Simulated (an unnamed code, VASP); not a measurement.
# RuSe2 in two plane-wave programs, part 3 of 3

One calculation is typed for both programs; each brings its own data sets and cutoff. How far apart do they land? The cell is taken from a series of VASP runs on this material, whose earlier steps may have relaxed, scaled or displaced it; both programs get it as it stands.

VASP 6.6.1 and the unnamed code.

So far. Step 3 (unnamed code: single point, PBEsol): The run ends at a pressure of -1.32 GPa, with forces up to 0.012 eV/Å. Step 6 (VASP: band structure, PBEsol, spin-orbit coupling): The run ends at a pressure of -1.24 GPa, with forces up to 0.0018 eV/Å.

## (7) Side by side

What differs besides the data sets and the points named for the pairs above, as far as they apply: spin-orbit coupling enters by fully relativistic files in the unnamed code and inside the spheres in VASP; the data sets hold 192 valence electrons in the unnamed code (fully relativistic PAW (standard-fr) files) and 104 in VASP. Total energies have different zeros and are not compared.

Compared:

```csv
quantity,unnamed code,VASP,difference
pressure (GPa),-1.22,-1.24,+0.02
gap over the path points (eV),0.156,0.159,-0.003
```

Levels at points of the path, from each program's valence-band top (eV; 8 filled, then empty):

```csv
k (reciprocal lattice),unnamed code,VASP
0.000 0.000 0.000,-0.44 -0.44 -0.36 -0.36 -0.36 -0.36 -0.29 -0.29 0.16 0.16 1.82 1.82 1.82 1.82,-0.44 -0.44 -0.36 -0.36 -0.36 -0.36 -0.29 -0.29 0.16 0.16 1.82 1.82 1.82 1.82
0.000 0.100 0.000,-0.43 -0.43 -0.38 -0.38 -0.35 -0.35 -0.28 -0.28 0.30 0.30 1.78 1.78 1.82 1.82,-0.43 -0.43 -0.38 -0.38 -0.36 -0.36 -0.28 -0.28 0.30 0.30 1.78 1.78 1.82 1.82
0.000 0.200 0.000,-0.47 -0.47 -0.37 -0.37 -0.27 -0.27 -0.19 -0.19 0.64 0.64 1.68 1.68 1.84 1.84,-0.48 -0.48 -0.37 -0.37 -0.27 -0.27 -0.19 -0.19 0.64 0.64 1.68 1.68 1.84 1.84
0.000 0.300 0.000,-0.49 -0.49 -0.29 -0.29 -0.18 -0.18 -0.06 -0.06 1.05 1.05 1.57 1.57 1.97 1.97,-0.49 -0.49 -0.29 -0.29 -0.18 -0.18 -0.06 -0.06 1.05 1.05 1.57 1.57 1.97 1.97
0.000 0.400 0.000,-0.39 -0.39 -0.17 -0.17 -0.13 -0.13 0.00 0.00 1.44 1.44 1.54 1.54 1.93 1.93,-0.39 -0.39 -0.17 -0.17 -0.13 -0.13 0.00 0.00 1.44 1.44 1.54 1.54 1.94 1.94
0.000 0.433 0.000,-0.33 -0.33 -0.17 -0.17 -0.10 -0.10 0.00 0.00 1.56 1.56 1.56 1.56 1.85 1.85,-0.33 -0.33 -0.17 -0.17 -0.10 -0.10 0.00 0.00 1.56 1.56 1.56 1.56 1.86 1.86
0.000 0.500 0.000,-0.23 -0.23 -0.23 -0.23 -0.04 -0.04 -0.04 -0.04 1.67 1.67 1.67 1.67 1.77 1.77,-0.23 -0.23 -0.23 -0.23 -0.04 -0.04 -0.04 -0.04 1.67 1.67 1.67 1.67 1.77 1.77
0.100 0.500 0.000,-0.24 -0.24 -0.24 -0.24 -0.06 -0.06 -0.06 -0.06 1.65 1.65 1.65 1.65 1.78 1.78,-0.24 -0.24 -0.24 -0.24 -0.06 -0.06 -0.06 -0.06 1.65 1.65 1.65 1.65 1.78 1.78
0.200 0.500 0.000,-0.22 -0.22 -0.22 -0.22 -0.11 -0.11 -0.11 -0.11 1.61 1.61 1.61 1.61 1.79 1.79,-0.22 -0.22 -0.22 -0.22 -0.11 -0.11 -0.11 -0.11 1.61 1.61 1.61 1.61 1.80 1.80
0.333 0.500 0.000,-0.20 -0.20 -0.20 -0.20 -0.16 -0.16 -0.16 -0.16 1.70 1.70 1.70 1.70 1.81 1.81,-0.20 -0.20 -0.20 -0.20 -0.16 -0.16 -0.16 -0.16 1.70 1.70 1.70 1.70 1.81 1.81
```

At this near-relaxed geometry the largest component of a force difference is 3 meV/Å. Among the levels compared at these points, filled levels agree within 3 meV and empty ones within 6 meV. The unnamed code's pressure holds a Pulay correction of 0.03 GPa; VASP's holds none.

## (8) VASP: band structure, PBEsol

The same path points are solved in both programs, so levels can be compared one by one. The cell compared in this pair holds 205.79 Å³, against 208.91 Å³ for the pair before.

INCAR

```
SYSTEM = RuSe2
PREC = Accurate
ENCUT = 400
EDIFF = 1E-06
NELM = 100
ISMEAR = 0
SIGMA = 0.02
LREAL = .FALSE.
ALGO = Normal
GGA = PS
NBANDS = 80
LORBIT = 11
LWAVE = .FALSE.
LCHARG = .FALSE.
KPAR = 8
ISIF = 2
```

POSCAR

```
RuSe2
1.0
    5.9039320000      0.0000000000      0.0000000000
    0.0000000000      5.9039320000      0.0000000000
    0.0000000000      0.0000000000      5.9039320000
Ru Se
4 8
Direct
    0.0000000000      0.0000000000      0.0000000000
    0.5000000000      0.0000000000      0.5000000000
    0.5000000000      0.5000000000      0.0000000000
    0.0000000000      0.5000000000      0.5000000000
    0.3786664734      0.3786664734      0.3786664734
    0.1213335266      0.6213335266      0.8786664734
    0.8786664734      0.1213335266      0.6213335266
    0.6213335266      0.8786664734      0.1213335266
    0.6213335266      0.6213335266      0.6213335266
    0.8786664734      0.3786664734      0.1213335266
    0.1213335266      0.8786664734      0.3786664734
    0.3786664734      0.1213335266      0.8786664734
```

KPOINTS

```
Automatic mesh
0
Gamma
6 6 6
0 0 0
```

KPOINTS_OPT

```
Line mode
16
Line-mode
Reciprocal
  0.00000000   0.00000000   0.00000000 GAMMA
  0.00000000   0.50000000   0.00000000 X

  0.00000000   0.50000000   0.00000000 X
  0.50000000   0.50000000   0.00000000 M

  0.50000000   0.50000000   0.00000000 M
  0.00000000   0.00000000   0.00000000 GAMMA

  0.00000000   0.00000000   0.00000000 GAMMA
  0.50000000   0.50000000   0.50000000 R

  0.50000000   0.50000000   0.50000000 R
  0.00000000   0.50000000   0.00000000 X

  0.50000000   0.50000000   0.00000000 M
  0.50000000   0.50000000   0.50000000 R
```

The projector-augmented-wave data sets are Ru_pv and Se (PBE family, release 64).

The run is started by

```bash
$ mpirun -np 8 vasp_std
```

Numbers of over 12 decimals in the logs are rounded to 6 here.

The log of the run:

```text
[... set-up lines as in an earlier step ...]
 entering main loop
       N       E                     dE             d eps       ncg     rms          rms(c)
DAV:   1     0.798979526260E+03    0.79898E+03   -0.46570E+04  4280   0.101E+03
DAV:   2    -0.305725346375E+02   -0.82955E+03   -0.78875E+03  4344   0.305E+02
DAV:   3    -0.782172676350E+02   -0.47645E+02   -0.46715E+02  4544   0.698E+01
DAV:   4    -0.789421629554E+02   -0.72490E+00   -0.72371E+00  4440   0.829E+00
[...]
DAV:  12    -0.772855104764E+02   -0.14429E-06   -0.44212E-05  4488   0.300E-02    0.135E-02
DAV:  13    -0.772855087639E+02    0.17125E-05   -0.10470E-05  4632   0.144E-02    0.586E-03
DAV:  14    -0.772855084753E+02    0.28862E-06   -0.78439E-07  2560   0.359E-03
   1 F= -.77285508E+02 E0= -.77285508E+02  d E =-.264051E-11
 Start KPOINTS_OPT (optional k-point list driver)
k-point batch [1-24\96]
       N       E                     dE             ncg
DAV:   1     0.596336368761E+04   -0.17784E+05     4264
DAV:   2    -0.140994149366E+05   -0.20063E+05     4368
DAV:   3    -0.152340853816E+05   -0.11347E+04     4512
DAV:   4    -0.152518901897E+05   -0.17805E+02     4512
DAV:   5    -0.152524131168E+05   -0.52293E+00     5560
DAV:   6    -0.152524203257E+05   -0.72089E-02     4768
DAV:   7    -0.152524204512E+05   -0.12548E-03     5672
DAV:   8    -0.152524204528E+05   -0.16175E-05     3320
DAV:   9    -0.152524204530E+05   -0.15910E-06     3024
[...]
k-point batch [73-96\96]
       N       E                     dE             ncg
DAV:   1     0.599570316434E+04   -0.43159E+05     4312
DAV:   2    -0.140038939263E+05   -0.20000E+05     4360
DAV:   3    -0.151979518587E+05   -0.11941E+04     4528
DAV:   4    -0.152172765203E+05   -0.19325E+02     4560
DAV:   5    -0.152178468177E+05   -0.57030E+00     5544
DAV:   6    -0.152178533227E+05   -0.65050E-02     4712
DAV:   7    -0.152178534287E+05   -0.10603E-03     5672
DAV:   8    -0.152178534294E+05   -0.69926E-06     3320
```

OUTCAR, selected parts (step 8):

```text
  Total        1.3627848      1.3627848      1.3627848      0.0000000      0.0000000     -0.0000000
  in kB       10.6099622     10.6099622     10.6099622      0.0000000      0.0000000     -0.0000000
  external PRESSURE =      10.6099622 kB  Pullay stress =       0.0000000 kB

 POSITION                                       TOTAL-FORCE (eV/Angst)
 -----------------------------------------------------------------------------------
      0.00000      0.00000      0.00000         0.000000      0.000000     -0.000000
      2.95197      0.00000      2.95197         0.000000      0.000000     -0.000000
      2.95197      2.95197      0.00000         0.000000      0.000000     -0.000000
      0.00000      2.95197      2.95197         0.000000      0.000000     -0.000000
      2.23562      2.23562      2.23562        -0.000814     -0.000814     -0.000814
      0.71634      3.66831      5.18759         0.000814      0.000814     -0.000814
      5.18759      0.71634      3.66831        -0.000814      0.000814      0.000814
      3.66831      5.18759      0.71634         0.000814     -0.000814      0.000814
      3.66831      3.66831      3.66831         0.000814      0.000814      0.000814
      5.18759      2.23562      0.71634        -0.000814     -0.000814      0.000814
      0.71634      5.18759      2.23562         0.000814     -0.000814     -0.000814
      2.23562      0.71634      5.18759        -0.000814      0.000814     -0.000814
 -----------------------------------------------------------------------------------
    total drift:                               -0.000000      0.000000     -0.000000

  FREE ENERGIE OF THE ION-ELECTRON SYSTEM (eV)
  ---------------------------------------------------
  free  energy   TOTEN  =       -77.2855084753 eV

  energy  without entropy=      -77.2855084753  energy(sigma->0) =      -77.28550848

[... 3 further parts left out ...]
[key lines of the parts left out:]
E-fermi :   7.4335
```

The run ends at a pressure of 1.06 GPa, with forces up to 0.0014 eV/Å.

## (9) the unnamed code: band structure, PBEsol

The same cell, functional, mesh and smearing now go to the unnamed code, which takes its cutoff from its data sets.

The cell is taken from a series of VASP runs on this material, whose earlier steps may have relaxed, scaled or displaced it; both programs get it as it stands.

input.yaml

```yaml
crystal:
  lattice:
    - [5.903932, 0.0, 0.0]
    - [0.0, 5.903932, 0.0]
    - [0.0, 0.0, 5.903932]
  atoms:
    - { symbol: Ru, position: [0.0, 0.0, 0.0] }
    - { symbol: Ru, position: [0.5, 0.0, 0.5] }
    - { symbol: Ru, position: [0.5, 0.5, 0.0] }
    - { symbol: Ru, position: [0.0, 0.5, 0.5] }
    - { symbol: Se, position: [0.3786664734, 0.3786664734, 0.3786664734] }
    - { symbol: Se, position: [0.1213335266, 0.6213335266, 0.8786664734] }
    - { symbol: Se, position: [0.8786664734, 0.1213335266, 0.6213335266] }
    - { symbol: Se, position: [0.6213335266, 0.8786664734, 0.1213335266] }
    - { symbol: Se, position: [0.6213335266, 0.6213335266, 0.6213335266] }
    - { symbol: Se, position: [0.8786664734, 0.3786664734, 0.1213335266] }
    - { symbol: Se, position: [0.1213335266, 0.8786664734, 0.3786664734] }
    - { symbol: Se, position: [0.3786664734, 0.1213335266, 0.8786664734] }
hamiltonian:
  xc: pbesol
  pseudopotentials: { kind: paw }
kpoints:
  mp_grid: { grid: [6, 6, 6] }
  band_path:
    path:
      - [0.0, 0.0, 0.0]
      - [0.0, 0.1, 0.0]
      - [0.0, 0.2, 0.0]
      - [0.0, 0.3, 0.0]
      - [0.0, 0.4, 0.0]
      - [0.0, 0.43333, 0.0]
      - [0.0, 0.5, 0.0]
      - [0.1, 0.5, 0.0]
      - [0.2, 0.5, 0.0]
      - [0.33333, 0.5, 0.0]
      - [0.43333, 0.5, 0.0]
      - [0.5, 0.5, 0.0]
      - [0.36667, 0.36667, 0.0]
      - [0.26667, 0.26667, 0.0]
      - [0.16667, 0.16667, 0.0]
      - [0.06667, 0.06667, 0.0]
      - [0.03333, 0.03333, 0.03333]
      - [0.13333, 0.13333, 0.13333]
      - [0.23333, 0.23333, 0.23333]
      - [0.33333, 0.33333, 0.33333]
      - [0.46667, 0.46667, 0.46667]
      - [0.46667, 0.5, 0.46667]
      - [0.36667, 0.5, 0.36667]
      - [0.23333, 0.5, 0.23333]
      - [0.13333, 0.5, 0.13333]
      - [0.03333, 0.5, 0.03333]
      - [0.5, 0.5, 0.03333]
      - [0.5, 0.5, 0.16667]
      - [0.5, 0.5, 0.26667]
      - [0.5, 0.5, 0.36667]
      - [0.5, 0.5, 0.5]
    npoints: 1
scf:
  occupations: { method: gaussian, width: 0.02 }
  n_extra_bands: 12
output:
  forces: true
  stress: true
  eigenvalues: true
```

The run is started by

```bash
$ dft run input.yaml --threads 4 --pin off --max-ram 9216MiB --backend cpu --events-out ev --progress --plain --runs-dir out
```

The log of the run:

```text
[...]
Crystal: 12 atoms, lattice volume = 205.790 Å³
Basis set: ecut = 420 eV, 3959 PW (Γ), exchange–correlation on 80×80×80 points (8 copies of the dense FFT grid, shifted against one another)
Bands: 108, of which v1, the nominal top of the filled ones, is band 96 counted from 1 (95 counted from 0)
Symmetry: 24 space group operations
[...]
k-points: 24 of 216
[...]
k-point 0: bands = [... 92 lower, 14.2504, 14.2637, 14.2637, 14.2637, 14.8020, 16.5600, 16.5600, 16.5600, ... 8 higher]
  k-point 1: bands = [... 92 lower, 14.1740, 14.2640, 14.3308, 14.3794, 15.1649, 16.4315, 16.5445, 16.6170, ... 8 higher]
  k-point 2: bands = [... 92 lower, 14.1529, 14.3987, 14.4816, 14.6190, 15.8606, 16.2487, 16.7192, 16.7566, ... 8 higher]
  k-point 23: bands = [... 92 lower, 13.8707, 13.8707, 13.8707, 13.8707, 16.3170, 16.3170, 16.3170, 16.3170, ... 8 higher]
[key lines of the parts left out:]
SCF converged after 6 iterations
Free energy (F): -66665.522757 eV
Fermi energy:    14.712404 eV
P = ⅓ Tr σ = 1.0807 GPa (10.807 kbar)
```

The job ended after 15 s (4 threads of Arm Neoverse V1, shared host; peak memory 0.97 GiB).

## (10) Side by side

Both answers:

```
                     quantity  unnamed  VASP  difference
               pressure (GPa)    1.08   1.06       +0.02
gap over the path points (eV)   0.152  0.144      +0.008
```

Levels at points of the path, from each program's valence-band top (eV; 4 filled, then empty):

```
k (reciprocal lattice)                                 unnamed                                    VASP
     0.000 0.000 0.000  -0.40 -0.39 -0.39 -0.39 0.15 1.91 1.91  -0.40 -0.39 -0.39 -0.39 0.14 1.91 1.91
     0.000 0.100 0.000  -0.43 -0.39 -0.37 -0.35 0.30 1.86 1.90  -0.43 -0.40 -0.37 -0.35 0.29 1.85 1.89
     0.000 0.200 0.000  -0.50 -0.38 -0.29 -0.22 0.65 1.74 1.91  -0.50 -0.38 -0.29 -0.22 0.64 1.74 1.91
     0.000 0.300 0.000  -0.51 -0.29 -0.19 -0.07 1.07 1.62 2.03  -0.52 -0.30 -0.19 -0.07 1.06 1.62 2.03
     0.000 0.400 0.000   -0.41 -0.16 -0.15 0.00 1.48 1.59 2.00   -0.41 -0.16 -0.15 0.00 1.47 1.59 1.99
     0.000 0.433 0.000   -0.34 -0.17 -0.11 0.00 1.59 1.61 1.91   -0.34 -0.17 -0.11 0.00 1.59 1.61 1.91
     0.000 0.500 0.000  -0.23 -0.23 -0.04 -0.04 1.73 1.73 1.81  -0.23 -0.23 -0.04 -0.04 1.72 1.72 1.80
     0.100 0.500 0.000  -0.24 -0.24 -0.07 -0.07 1.70 1.70 1.82  -0.24 -0.24 -0.07 -0.07 1.70 1.70 1.82
     0.200 0.500 0.000  -0.21 -0.21 -0.12 -0.12 1.67 1.67 1.84  -0.21 -0.21 -0.12 -0.12 1.66 1.66 1.83
     0.333 0.500 0.000  -0.20 -0.20 -0.17 -0.17 1.75 1.75 1.85  -0.20 -0.20 -0.17 -0.17 1.75 1.75 1.85
```

At this near-relaxed geometry the largest component of a force difference is 8 meV/Å. Among the levels compared at these points, filled levels agree within 4 meV and empty ones within 8 meV. The unnamed code's pressure holds a Pulay correction of 0.03 GPa; VASP's holds none.

## (11) Summary of results

| Quantity | Value |
| --- | --- |
| difference in gap on the k mesh (single point, PBEsol) | 0.039 eV |
| r.m.s. force difference (single point, PBEsol) | 6.1 meV/Å |
| difference in gap over the path points (band structure, PBEsol, spin-orbit coupling) | -0.0031 eV |
| difference in gap over the path points (band structure, PBEsol) | 0.0080 eV |
| r.m.s. force difference (band structure, PBEsol) | 6.6 meV/Å |

What this shows: The r.m.s. force difference is 6.6 meV/Å (band structure, PBEsol), within the 12 meV/Å picked in this series as the mark of a large difference. 1 further run of this series is not shown here. How closely two codes agree says nothing of how well the functional describes the real material.

## Correction: two gaps read on unlike k points

The run discussed here is from an earlier part, so its input isn't shown above.

Besides its 6×6×6 mesh, VASP's effective-mass run of RuSe2 at PBEsol was given 26 more k points in KPOINTS_OPT, and its gap of 0.157 eV was read over all of them. It found its valence top at (0, 0.413, 0), off the mesh. The unnamed code's gap is read on the mesh alone, so a comparison of the two mixes the programs' difference with one of sampling.

Below, "first run" is VASP's effective-mass run of RuSe2 at PBEsol, whose input and log are not printed here. The rerun leaves KPOINTS_OPT out, so that both programs see the same points.

Started by `mpirun -np 8 vasp_std`, the last run ends with:

```text
DAV:  16    -0.772882888084E+02   -0.36922E-07   -0.85769E-09  1536   0.362E-04    0.253E-04
DAV:  17    -0.772882888292E+02   -0.20807E-07   -0.46839E-09  1536   0.227E-04    0.113E-04
DAV:  18    -0.772882888265E+02    0.26266E-08   -0.80726E-10  1536   0.107E-04
   1 F= -.77288289E+02 E0= -.77288289E+02  d E =-.366985E-11
```

The runs side by side:

| run | k mesh | extra k points | gap (eV) |
| --- | --- | --- | --- |
| first run | 6×6×6 | 26 | 0.157 |
| the same again | 6×6×6 | 26 | 0.157 |
| rerun | 6×6×6 | 0 | 0.188 |

The first run was on 8 MPI ranks of Intel Xeon Platinum 8488C (Sapphire Rapids), shared host. The later ones used another build of VASP 6.6.1, on AMD EPYC (Zen 4) in virtual machines on shared hosts.

On the mesh alone VASP's gap is 0.188 eV. The first run's 0.157 eV is the better estimate of the gap itself, since it saw more of the zone, but only the rerun's can be set beside the unnamed code's (differences are the unnamed code less VASP):

| gap (eV) | unnamed code | VASP, first | VASP, rerun | difference, first | difference, rerun |
| --- | --- | --- | --- | --- | --- |
| PBEsol effective-mass run (log not printed here) | 0.196 | 0.157 | 0.188 | +0.039 | +0.008 |

For this pair, the last column replaces the difference in the gap given above, and any verdict drawn from it.

[Lines on the potential files, build, host, timing and source positions are cut from VASP's logs without a mark.]

[Logs are printed without paths, hosts, clocks, repeated set-up lines and the standing remarks that a program may print on its own settings, such as how far it seeks lower states.]

[Hosts, paths, dates, database ids (printed as entryN), source tags and the programs' standing remarks are cut or masked in the printed files.]
